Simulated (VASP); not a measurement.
Write the native input for VASP 6.6.1 that does the following.

| Item | Value |
| --- | --- |
| Task | single point |
| Functional | PBEsol |
| Potentials or basis | VASP PAW PBE potentials, release 64 (Mg_sv, O) |
| Cutoff | 600 eV |
| k mesh | 12 × 12 × 12 |
| Occupations | gaussian, width 0.02 eV |
| Spin | no spin polarisation |
| Dipole correction | no |
| Further INCAR settings | ALGO = Normal; EDIFF = 1e-06; NBANDS = 18 |

The structure of MgO2 lies in POSCAR:

```
MgO2
1.0
    1.5838234698      0.9144209066      3.4573706250
   -1.5838234698      0.9144209066      3.4573706250
    0.0000000000     -1.8288418132      3.4573706250
Mg O
1 2
Direct
    0.0000000000      0.0000000000      0.0000000000
    0.4291433728      0.4291433728      0.4291433728
    0.5708566272      0.5708566272      0.5708566272
```

One way to write it, as run:

INCAR

```
SYSTEM = MgO2
PREC = Accurate
ENCUT = 600
EDIFF = 1E-6
ISMEAR = 0
SIGMA = 0.02
LREAL = .FALSE.
LASPH = .TRUE.
NELM = 120
ALGO = Normal
ISIF = 2
LWAVE = .FALSE.
LCHARG = .FALSE.
GGA = PS
NBANDS = 18
GGA_COMPAT = .FALSE.
```

KPOINTS

```
regular mesh
0
G
  12 12 12
  0 0 0
```

Potentials or basis: VASP PAW PBE potentials, release 64 (Mg_sv, O).

Command:

```console
$ cat potpaw_PBE.64/Mg_sv/POTCAR potpaw_PBE.64/O/POTCAR > POTCAR
$ mpirun -np 1 vasp_std > vasp.out
```

Results of the run:

```
Pressure               : 0.1 GPa
Largest force          : 0.150 eV/Å
Band gap on the k mesh : 2.45 eV, direct
```

Caveat: the cutoff is under 1.25 times the usual one of these potentials, so pressure, stress and relaxed cells hold a basis-set (Pulay) error; the PAW data sets were made with another functional, which shifts forces and pressure a little.

It took 84 s on 1 thread of AMD EPYC 9R45 96-Core Processor (Zen 5) (shared host), peak memory 0.22 GiB.

Follow-up:

A setting needs another look in the VASP run above. ENCUT = 600 eV leaves little margin over the default cutoff (ENMAX) of the Mg_sv potential. An incomplete basis shows most in the stress, where it acts as a false pressure (Pulay stress), and so also in a relaxed cell. The usual choice for stresses is about 1.3 times the largest ENMAX.

So the calculation was run again with this line in the INCAR, all else as before:

```
ENCUT = 650
```

|  | first run | second run |
| --- | --- | --- |
| pressure (GPa) | 0.13 | -0.15 |
| gap on the k mesh (eV) | 2.45 | 2.45 |
| largest force on an atom (eV/Å) | 0.150 | 0.141 |

With the change the pressure falls by 0.28 GPa. As far as this setting goes, the second run's values are the better ones. The other settings and the input cell are as before, and weren't tested.

Both runs used VASP 6.6.1, the later one in a build with local bug fixes that don't change this comparison. The second took 135 s on one core of an Intel Xeon Platinum 8259CL, on a shared host.
